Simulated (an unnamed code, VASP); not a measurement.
# TiTe2 in two plane-wave programs, part 2 of 2

One calculation is typed for both programs; each brings its own data sets. How far apart do they land? The cell is taken from a series of runs on this material, whose earlier steps may have relaxed, scaled, displaced or heated it; both programs get it as it stands.

VASP 6.6.1 and the unnamed code.

So far: The starting structure; VASP: zone-centre phonons, PBE, pair 1.

**3. The unnamed code: zone-centre phonons, PBE, pair 1**

Level of this step: the unnamed code beside VASP: Kohn-Sham DFT, plane waves, PBE (unnamed code).

The unnamed code runs on its PAW soft_1 files.

The same cell, functional, mesh and smearing now go to the unnamed code, which takes its cutoff from its data sets.

Contents of input.yaml:

```yaml
crystal:
  lattice:
    - [3.7539879042, 0.0, 0.0]
    - [-1.8769939521, 3.2835593795, 0.0]
    - [0.0, 0.0, 30.424]
  atoms:
    - { symbol: Ti, position: [0.0, 0.0, 0.328687878] }
    - { symbol: Te, position: [0.3325328968, 0.6650657935, 0.3856702652] }
    - { symbol: Te, position: [0.6674671032, 0.3349342065, 0.2717054908] }
  periodic: [true, true, false]
kpoints:
  mp_grid: { grid: [12, 12, 1] }
hamiltonian:
  xc: pbe
  pseudopotentials: { kind: paw, paw: { folder: soft_1 } }
scf:
  occupations: { method: methfessel_paxton, width: 0.2 }
output:
  eigenvalues: true
phonons:
  method: dfpt
```

Launch:

```bash
$ dft run input.yaml --threads 8 --pin off --max-ram 16384MiB --backend cpu --events-out ev --progress --plain --runs-dir out
```

Numbers of over 12 decimals in the logs are rounded to 6 here.

Log:

```text
Warning: crystal.symmetry: narrowed to the stabiliser of the run's FFT grids — unitary ops 4 → 2. A phonons.method: dfpt run fills in the rows of the dynamical matrix that it does not solve by its symmetry operations, which is exact only for operations that map its FFT grids onto themselves: filled in by any other, the frequencies could depend on the order in which like atoms are typed, or, by more than the grids' own error, on where the crystal sits among the grids' points. Excluded: 2 operations. The run can therefore solve more perturbations, solve them on more k-points, or both, and cost more. [rest of the remark cut]
Engine: dft, x86_64-unknown-linux-gnu
Pseudopotentials: kind: paw
Pseudopotential: Ti, paw, valence charge 12, recommended cutoff 420 eV (normal), soft_1/Ti.paw
Pseudopotential: Te, paw, valence charge 16, recommended cutoff 420 eV (normal), soft_1/Te.paw
Functional definition: PBE
  parameter kappa = 0.804
  parameter beta = 0.066725
  exchange = pbe_x(kappa = kappa, mu = beta*pi^2/3)
  correlation = pbe_c(beta = beta)
Crystal: 3 atoms, lattice volume = 375.020 Å³
Basis set: ecut = 420 eV, 7357 PW (Γ), exchange–correlation on 54×54×432 points (8 copies of the dense FFT grid, shifted against one another)
Bands: 27, of which v1, the nominal top of the filled ones, is band 22 counted from 1 (21 counted from 0)
Symmetry: 4 space group operations
k-points: 43 of 144 (irreducible under 2 space group operations, time reversal used)
Non-local potential: Ti, projectors of the file, l = 0: 3, l = 1: 2, l = 2: 3, l = 3: 1
Non-local potential: Te, projectors of the file, l = 0: 2, l = 1: 2, l = 2: 2, l = 3: 1
PAW form: soft (Blöchl's): semilocal exchange-correlation on the pseudo side does not see the compensation charge
PAW one-centre angular grid: Ti, 590 points (default); XC on 64 Gauss nodes
PAW one-centre angular grid: Te, 590 points (default); XC on 64 Gauss nodes
Initial density: superposition of atomic densities (neutral atoms: chi_scale 0, normalization atom)
Initial wavefunctions: pseudopotential atomic-orbital guess
Functional: x = pbe(κ = 0.804, μ = 0.219515), c = pbe(β = 0.066725)
iter 1 solved again at ethr=3.10e-3 eV; its pass at ethr=3.10e-3 eV (dr2=1.36e0 eV) is discarded
SCF iter   1: F=—  HF=-16462.143463 eV  |F-HF|=—  |Δ(HF+E_count)|=         —  Δρ=1.35e-2  dr2=1.36e0  ethr=3.10e-3  ⟨swp⟩=1.3  Hψ=9122  notcnv=0
preconditioner: auto → LDOS  [metal: Δε(μ)=0.061 eV  Ē_g=6.205 eV  σ=0.200 eV  W_gap=0.25  n_scr=18 (ndim 8)  ℏωp=7.7 eV  f_vac=0.744  D(μ)=1.10/eV (n_scr^D=6)  β→1.0]
SCF iter   2: F=—  HF=-16462.455393 eV  |F-HF|=—  |Δ(HF+E_count)|=   3.12e-1  S|Δr|=    0.00e0  Δρ=1.20e-2  dr2=3.59e0  ethr=3.09e-3  ⟨swp⟩=4.7  Hψ=3686  notcnv=0  recentre
SCF iter   3: F=—  HF=-16461.877691 eV  |F-HF|=—  |Δ(HF+E_count)|=   5.78e-1  S|Δr|=    0.00e0  Δρ=4.78e-3  dr2=2.65e-1  ethr=3.09e-3  ⟨swp⟩=4.0  Hψ=3026  notcnv=0  defer=1
SCF iter   4: F=—  HF=-16461.852986 eV  |F-HF|=—  |Δ(HF+E_count)|=   2.47e-2  S|Δr|=    0.00e0  Δρ=2.11e-3  dr2=3.01e-2  ethr=6.02e-4  ⟨swp⟩=2.7  Hψ=1797  notcnv=0  defer=1
SCF iter   5: F=—  HF=-16461.849123 eV  |F-HF|=—  |Δ(HF+E_count)|=   3.86e-3  S|Δr|=    0.00e0  Δρ=4.41e-4  dr2=9.70e-4  ethr=6.83e-5  ⟨swp⟩=2.5  Hψ=1540  notcnv=0  defer=1
SCF iter   6: F=—  HF=-16461.849044 eV  |F-HF|=—  |Δ(HF+E_count)|=   7.96e-5  S|Δr|=    0.00e0  Δρ=7.54e-5  dr2=4.28e-5  ethr=2.21e-6  ⟨swp⟩=3.5  Hψ=2446  notcnv=0  defer=1
SCF iter   7: F=—  HF=-16461.849068 eV  |F-HF|=—  |Δ(HF+E_count)|=   2.43e-5  S|Δr|=    0.00e0  Δρ=2.27e-5  dr2=3.80e-6  ethr=9.72e-8  ⟨swp⟩=3.3  Hψ=2141  notcnv=0  defer=1
SCF iter   8: F=—  HF=-16461.849136 eV  |F-HF|=—  |Δ(HF+E_count)|=   6.79e-5  S|Δr|=    0.00e0  Δρ=3.84e-6  dr2=2.42e-7  ethr=8.63e-9  ⟨swp⟩=2.3  Hψ=1818  notcnv=0  defer=1
SCF iter   9: F=—  HF=-16461.849136 eV  |F-HF|=—  |Δ(HF+E_count)|=   1.15e-7  S|Δr|=    0.00e0  Δρ=6.26e-7  dr2=2.69e-9  ethr=5.50e-10  ⟨swp⟩=3.3  Hψ=1970  notcnv=0  defer=1
SCF iter  10: F=—  HF=-16461.849136 eV  |F-HF|=—  |Δ(HF+E_count)|=   1.05e-8  S|Δr|=    0.00e0  Δρ=2.82e-7  dr2=4.85e-10  ethr=6.11e-12  ⟨swp⟩=4.0  Hψ=2979  notcnv=0  defer=1
SCF iter  11: F=—  HF=-16461.849136 eV  |F-HF|=—  |Δ(HF+E_count)|=  6.91e-10  S|Δr|=    0.00e0  Δρ=5.75e-8  dr2=1.05e-11  ethr=1.10e-12  ⟨swp⟩=3.3  Hψ=2526  notcnv=0  defer=1
SCF iter  12: F=-16461.849136 eV  HF=-16461.849136 eV  |F-HF|=1.09e-11  |Δ(HF+E_count)|=  4.26e-10  S|Δr|=    0.00e0  Δρ=1.38e-8  dr2=1.26e-12  ethr=1.00e-12  ⟨swp⟩=14.5  Hψ=8346  notcnv=0
SCF 1 converged in 12 iterations: F = -16461.849136 eV  dr2 = 1.26e-12
  greatest PAW one-centre occupation: 0.999 electrons in one spin orbital (limit 2), on the Ti atom at site 0 (counted from 0), in its partial waves of l = 0
DFPT response loops at Γ: preconditioner auto → none (partly filled bands, converged f_vac=0.750); β = 0.50; Broyden in place of MSR1
SCF converged after 12 iterations
Stability not checked: this state was not tested for a lower state beside it, because cold or Methfessel-Paxton smearing, or corrected tetrahedra, fill the levels in a way that the test cannot read (fill_not_monotonic; see scf.lower_state_search)
Free energy (F): -16461.849136 eV
Harris-Foulkes:  -16461.849136 eV  (|F-HF|=1.09e-11)
Internal energy: -16461.853146 eV  (E = F + TS)
E sigma→0 (E₀):  -16461.850138 eV
Entropy (-TS):   0.004010 eV (1.337 meV/atom)
Fermi energy:    -4.858206 eV
--- Per-component energies (eV) ---
  E_band       = -1329.057022
  E_kinetic    = 622.940736
  E_local      = -86669.128770  (includes V_loc(G=0)·N_el)
  E_nonlocal   = 193.200219
  E_hartree    = 42919.690156
  E_xc         = -360.092918
  E_vxc        = -347.993672  (∫ρ·V_xc dr)
  E_paw        = -10385.673368  (= ΣΔE_a)
  E_vpaw       = -967.455850  (= ΣTr[D̂ρ^β])
  E_aug_tail   = 0.000105  (compensation charges beyond the density's cutoff)
  E_ewald      = 37217.210694
  E_smearing   = 0.004010  (= −TS)
  E_closure    = -0.000000  (closes the sum)
  Σ components = -16461.849136   (vs F -16461.849136, Δ=0.00e0)
--- Band table (eV; the first three rows and the last of 43) ---
  k-point 0: bands = [... 18 lower, -6.3342, -6.2354, -4.4720, -4.4371, -4.3418, -3.8112, -3.7306, -1.5534, ... 1 higher]
  k-point 1: bands = [... 18 lower, -6.3228, -5.9360, -4.9543, -4.6563, -4.4175, -3.7413, -3.5817, -1.9987, ... 1 higher]
  k-point 2: bands = [... 18 lower, -6.3059, -6.0846, -5.7343, -5.0167, -4.5193, -3.6409, -3.4341, -2.5856, ... 1 higher]
  k-point 42: bands = [... 18 lower, -7.4896, -7.1055, -7.0872, -6.4691, -4.0124, -3.7731, -3.4962, -2.9002, ... 1 higher]
--- Phonons (Γ-DFPT): 9 representative perturbations + reference, on 43 of 144 k-points (Σ response iterations 44) ---
  ASR residual: 8.901e-5 → 0.000e0 eV/Å²; symmetrization residual: 3.491e-5 eV/Å²
  The last average, over the group as it would stand without the narrowing to the FFT grids, took up to 1.043e-5 eV/Å² of the zone centre's force constants
  ASR residual per site (eV/Å²): 8.90e-5 5.25e-5 4.87e-5
  Γ frequencies (cm⁻¹): 0.00 0.00 0.00 92.24 92.36 133.41 149.84 151.40 258.69
  non-analytic LO–TO correction: not included (Born effective charges unavailable; polar crystals: no LO–TO splitting at Γ)
```

Elapsed: 27 s, on 8 threads of AMD EPYC 9B45 (Zen 5), shared host; peak memory 2.1 GiB.

**4. Side by side**

Known differences besides the potentials themselves: the unnamed code cuts the interaction across the vacuum, VASP repeats the sheet with a dipole correction (LDIPOL); the data sets hold 44 valence electrons in the unnamed code (on its PAW soft_1 files) and 24 in VASP; the cutoff is 420 eV in the unnamed code and 500 eV in VASP. Total energies have different zeros and are not compared.

Both answers:

```tsv
quantity	unnamed code	VASP	difference
frequency 9 of the sorted lists (cm⁻¹)	258.7	388.8	-130.2
```

That frequency is where the two lists differ most. Here are all the zone-centre modes by rising frequency (cm⁻¹; imaginary ones negative). Three are rigid translations and should lie at zero:

```tsv
program	modes
unnamed code	0.0, 0.0, 0.0, 92.2, 92.4, 133.4, 149.8, 151.4, 258.7
VASP	-101.3, -0.5, -0.2, 92.2, 92.5, 133.4, 149.9, 151.6, 388.8
```

Not compared: the zone-centre modes one by one (VASP has an acoustic mode far from zero). Where the cell holds vacuum, a pressure given here is an average over it and none of the material.

**5. VASP: zone-centre phonons, PBE, pair 2**

Second derivatives magnify differences that forces hide, and they need a tight electronic threshold.

Contents of INCAR:

```
SYSTEM = TiTe2
PREC = Accurate
ENCUT = 500
EDIFF = 1E-08
NELM = 120
ISMEAR = 1
SIGMA = 0.2
LREAL = .FALSE.
ALGO = Normal
GGA = PE
NBANDS = 18
LASPH = .TRUE.
LORBIT = 11
LWAVE = .FALSE.
LCHARG = .FALSE.
ISIF = 2
LDIPOL = .TRUE.
IDIPOL = 3
DIPOL = 0.5 0.5 0.329
LVHAR = .TRUE.
IBRION = 8
GGA_COMPAT = .FALSE.
NELMDL = -8
KPAR = 2
```

Contents of POSCAR:

```
TiTe2
1.0
    3.7915277833      0.0000000000      0.0000000000
   -1.8957638916      3.2835593795      0.0000000000
    0.0000000000      0.0000000000     30.4240000000
Ti Te
1 2
Direct
    0.0000000000      0.0000000000      0.3286878780
    0.3333333333      0.6666666667      0.3853954285
    0.6666666667      0.3333333333      0.2719803275
```

Contents of KPOINTS:

```
Automatic mesh
0
Gamma
12 12 1
0 0 0
```

PAW data sets: Ti_sv and Te (PBE family, release 64).

Launch:

```bash
$ mpirun -np 2 vasp_std
```

Log:

```text
[... set-up lines as in an earlier step ...]
 entering main loop
       N       E                     dE             d eps       ncg     rms          rms(c)
DAV:   1     0.147229462088E+03    0.14723E+03   -0.97487E+03   836   0.928E+02
DAV:   2     0.105123212836E+01   -0.14618E+03   -0.14363E+03   908   0.218E+02
DAV:   3    -0.174920424158E+02   -0.18543E+02   -0.18476E+02  1232   0.708E+01
DAV:   4    -0.185414031024E+02   -0.10494E+01   -0.10451E+01   932   0.166E+01
[...]
DAV:  31    -0.161825501744E+02   -0.31102E-07    0.37277E-10   530   0.133E-04    0.256E-05
DAV:  32    -0.161825501966E+02   -0.22227E-07    0.53113E-10   532   0.582E-05    0.262E-05
DAV:  33    -0.161825501996E+02   -0.29122E-08    0.74421E-10   440   0.197E-05
   1 F= -.16182550E+02 E0= -.16183893E+02  d E =0.402989E-02
 Linear response reoptimize wavefunctions to high precision
DAV:   1    -0.161825502020E+02   -0.24684E-08    0.74756E-10   468   0.126E-05
DAV:   2    -0.161825502021E+02   -0.30923E-10    0.76624E-10   434   0.589E-06
 Linear response DOF=           4
 Linear response progress:
[...]
RMM:  13    -0.418311944296E-01   -0.13556E-07   -0.18248E-07  7141   0.149E-04    0.141E-05
RMM:  14    -0.418312054725E-01   -0.11043E-07    0.14507E-07  7097   0.853E-05    0.350E-06
RMM:  15    -0.418312078544E-01   -0.23820E-08   -0.38109E-08  7138   0.491E-05    0.209E-06
 first order change of Fermi-energy   0.34069E-03
 force on displaced ion       2 direction 1 :  -2.811  -0.000   0.001
 Linear response progress:
  Degree of freedom:   4/  4
       N       E                     dE             d eps       ncg     rms          rms(c)
RMM:   1    -0.104379920594E+00   -0.10438E+00   -0.61875E-02  1446   0.215E+00
RMM:   2    -0.789687302982E-01    0.25411E-01   -0.22321E-02  1429   0.542E-01    0.268E-01
RMM:   3    -0.745366545719E-01    0.44321E-02   -0.15437E-02  1384   0.453E-01    0.161E-01
RMM:   4    -0.732773100859E-01    0.12593E-02   -0.19256E-03  1289   0.282E-01    0.877E-02
[...]
RMM:  20    -0.735721964930E-01    0.16134E-06   -0.37635E-07  1687   0.764E-05    0.102E-05
RMM:  21    -0.735720920958E-01    0.10440E-06   -0.11710E-07  1674   0.501E-05    0.111E-05
RMM:  22    -0.735721018635E-01   -0.97677E-08   -0.41104E-08  1665   0.372E-05    0.503E-06
 first order change of Fermi-energy   0.22839E+00
 force on displaced ion       2 direction 3 :  -0.000   0.000  -2.598
 Linear response finished
```

OUTCAR, selected parts (step 5):

```text
  Total       -0.4267620     -0.4267620      0.0174106     -0.0000000      0.0000000      0.0000000
  in kB       -1.8051815     -1.8051815      0.0736459     -0.0000000      0.0000000      0.0000000
  external PRESSURE =      -1.1789057 kB  Pullay stress =       0.0000000 kB

 POSITION                                       TOTAL-FORCE (eV/Angst)
 -----------------------------------------------------------------------------------
      0.00000      0.00000     10.00000        -0.000000      0.000000      0.000000
     -0.00000      2.18904     11.72527         0.000000     -0.000000      0.008681
      1.89576      1.09452      8.27473        -0.000000      0.000000     -0.008681
 -----------------------------------------------------------------------------------
    total drift:                                0.000000      0.000000     -0.000064

[... 2 further parts left out ...]
```

**6. The unnamed code: zone-centre phonons, PBE, pair 2**

The same cell, functional, mesh and smearing now go to the unnamed code, which takes its cutoff from its data sets.

The cell is taken from a series of runs on this material, whose earlier steps may have relaxed, scaled, displaced or heated it; both programs get it as it stands.

input.yaml, the sections that differ from step 3:

```yaml
crystal:
  lattice:
    - [3.7915277833, 0.0, 0.0]
    - [-1.8957638916, 3.2835593795, 0.0]
    - [0.0, 0.0, 30.424]
  atoms:
    - { symbol: Ti, position: [0.0, 0.0, 0.328687878] }
    - { symbol: Te, position: [0.3333333333, 0.6666666667, 0.3853954285] }
    - { symbol: Te, position: [0.6666666667, 0.3333333333, 0.2719803275] }
  periodic: [true, true, false]
# kpoints, hamiltonian, scf, output, phonons: as in step 3
```

Launch:

```bash
$ dft run input.yaml --threads 8 --pin off --max-ram 16384MiB --backend cpu --events-out ev --progress --plain --runs-dir out
```

Log:

```text
[...]
Crystal: 3 atoms, lattice volume = 378.770 Å³
Basis set: ecut = 420 eV, 7397 PW (Γ), exchange–correlation on 54×54×432 points (8 copies of the dense FFT grid, shifted against one another)
Bands: 27, of which v1, the nominal top of the filled ones, is band 22 counted from 1 (21 counted from 0)
Symmetry: 12 space group operations
[...]
k-point 2: bands = [... 18 lower, -6.3925, -6.0802, -5.7092, -5.1021, -4.5255, -3.6740, -3.5164, -2.6069, ... 1 higher]
  k-point 42: bands = [... 18 lower, -7.5140, -7.1219, -7.0846, -6.4598, -4.0435, -3.7888, -3.5885, -2.9136, ... 1 higher]
[...]
ASR residual: 3.387e-5 → 0.000e0 eV/Å²; symmetrization residual: 1.369e-5 eV/Å²
[...]
ASR residual per site (eV/Å²): 3.39e-5 1.85e-5 1.89e-5
  Γ frequencies (cm⁻¹): 0.00 0.00 0.00 92.39 92.39 132.78 146.57 146.57 255.47
[...]
[key lines of the parts left out:]
SCF converged after 12 iterations
Free energy (F): -16461.846636 eV
Fermi energy:    -4.876805 eV
```

The job ended after 21 s (8 threads of AMD EPYC 9B45 (Zen 5), shared host; peak memory 2.1 GiB).

**7. Differences**

What differs besides the data sets and the points named for the pairs above, as far as they apply: the data sets hold 44 valence electrons in the unnamed code (on its PAW soft_1 files) and 24 in VASP. Total energies have different zeros and are not compared.

Compared:

```tsv
quantity	unnamed code	VASP	difference
frequency 9 of the sorted lists (cm⁻¹)	255.5	385.7	-130.2
```

That frequency is where the two lists differ most. Here are all the zone-centre modes by rising frequency (cm⁻¹; imaginary ones negative). Three are rigid translations and should lie at zero:

```tsv
program	modes
unnamed code	0.0, 0.0, 0.0, 92.4, 92.4, 132.8, 146.6, 146.6, 255.5
VASP	-101.0, -0.1, -0.1, 92.6, 92.6, 132.7, 146.6, 146.6, 385.7
```

Not compared: the zone-centre modes one by one (VASP has an acoustic mode far from zero). Where the cell holds vacuum, a pressure given here is an average over it and none of the material.

**8. Outcome**

| Quantity | Value |
| --- | --- |
| difference in frequency 9 of the sorted lists (zone-centre phonons, PBE, pair 1) | -130 cm⁻¹ |
| difference in frequency 9 of the sorted lists (zone-centre phonons, PBE, pair 2) | -130 cm⁻¹ |

The difference in frequency 9 of the sorted lists is -130 cm⁻¹ (zone-centre phonons, PBE, pair 1). The data sets hold unlike numbers of valence electrons (44 in the unnamed code and 24 in VASP), so part of the differences may come from the potentials. What causes the difference of the zone-centre phonons, PBE, pair 1 pair stays open here. What causes the difference of the zone-centre phonons, PBE, pair 2 pair stays open here. How closely two codes agree says nothing of how well the functional describes the real material.

**Rerun: the dipole correction in a response run**

The input of VASP's phonon run in step 5 combines linear response (IBRION = 8) with the dipole correction (LDIPOL). VASP doesn't warn of that, but in this version the combination can spoil the modes that move atoms along the normal. The modes show it: a free slab can be moved in any direction at no cost, so three of them must be zero, yet only two lie within 10 cm⁻¹ of zero.

The rerun leaves the dipole correction out. Changes to INCAR:

```diff
-LDIPOL = .TRUE.
-IDIPOL = 3
-DIPOL = 0.5 0.5 0.329
-LVHAR = .TRUE.
-KPAR = 2
+KPAR = 8
```

KPAR shares the k points among the ranks. The runs side by side:

| run | LDIPOL |
| --- | --- |
| first run | on |
| rerun | off |
| finite displacements | on |

The modes in cm⁻¹, with imaginary ones negative and each column sorted, so that a row need not be the same vibration throughout:

| no. | first run | rerun | finite displacements | unnamed code, unchanged |
| --- | --- | --- | --- | --- |
| 1 | -101.0 | -0.2 | -0.2 | 0.0 |
| 2 | -0.1 | -0.2 | -0.2 | 0.0 |
| 3 | -0.1 | -0.2 | 0.0 | 0.0 |
| 4 | 92.6 | 92.6 | 92.5 | 92.4 |
| 5 | 92.6 | 92.6 | 92.5 | 92.4 |
| 6 | 132.7 | 132.6 | 132.7 | 132.8 |
| 7 | 146.6 | 146.4 | 146.6 | 146.6 |
| 8 | 146.6 | 146.4 | 146.6 | 146.6 |
| 9 | 385.7 | 255.4 | 255.4 | 255.5 |

Finite displacements (IBRION = 6) are an independent check, and do work with the dipole correction. Row by row, the rerun and that check differ by at most 0.2 cm⁻¹. The first run was on 2 MPI ranks of Intel Xeon 6975P-C (Granite Rapids), shared host. The new runs used another build of VASP 6.6.1, on 8 MPI ranks of AMD EPYC (Zen 3) in a virtual machine, shared host.

Other runs of this study shared this setting, and were rerun too (modes are numbered from the lowest):

| run | quantity | first | rerun |
| --- | --- | --- | --- |
| PBE phonon run, first cell vector 3.754 Å | mode 1 (cm⁻¹) | -101.3 | -0.6 |
|  | mode 9 (cm⁻¹) | 388.8 | 258.7 |

Row by row, the first run and the rerun differ most at no. 1 (-101.0 against -0.2 cm⁻¹) and no. 9 (385.7 against 255.4 cm⁻¹). Row by row, the rerun and the unnamed code differ by at most 0.3 cm⁻¹. These values supersede the first ones. Other numbers and conclusions above still rest on the first settings, and may be off too.

[Lines on the potential files, build, host, timing and source positions are cut from VASP's logs without a mark.]

[Logs are printed without paths, hosts, clocks, repeated set-up lines and the standing remarks that a program may print on its own settings, such as how far it seeks lower states.]

[Hosts, paths, dates, database ids (printed as entryN), source tags and the programs' standing remarks are cut or masked in the printed files.]

[VASP runs that did not converge can be left out without a line of their own.]
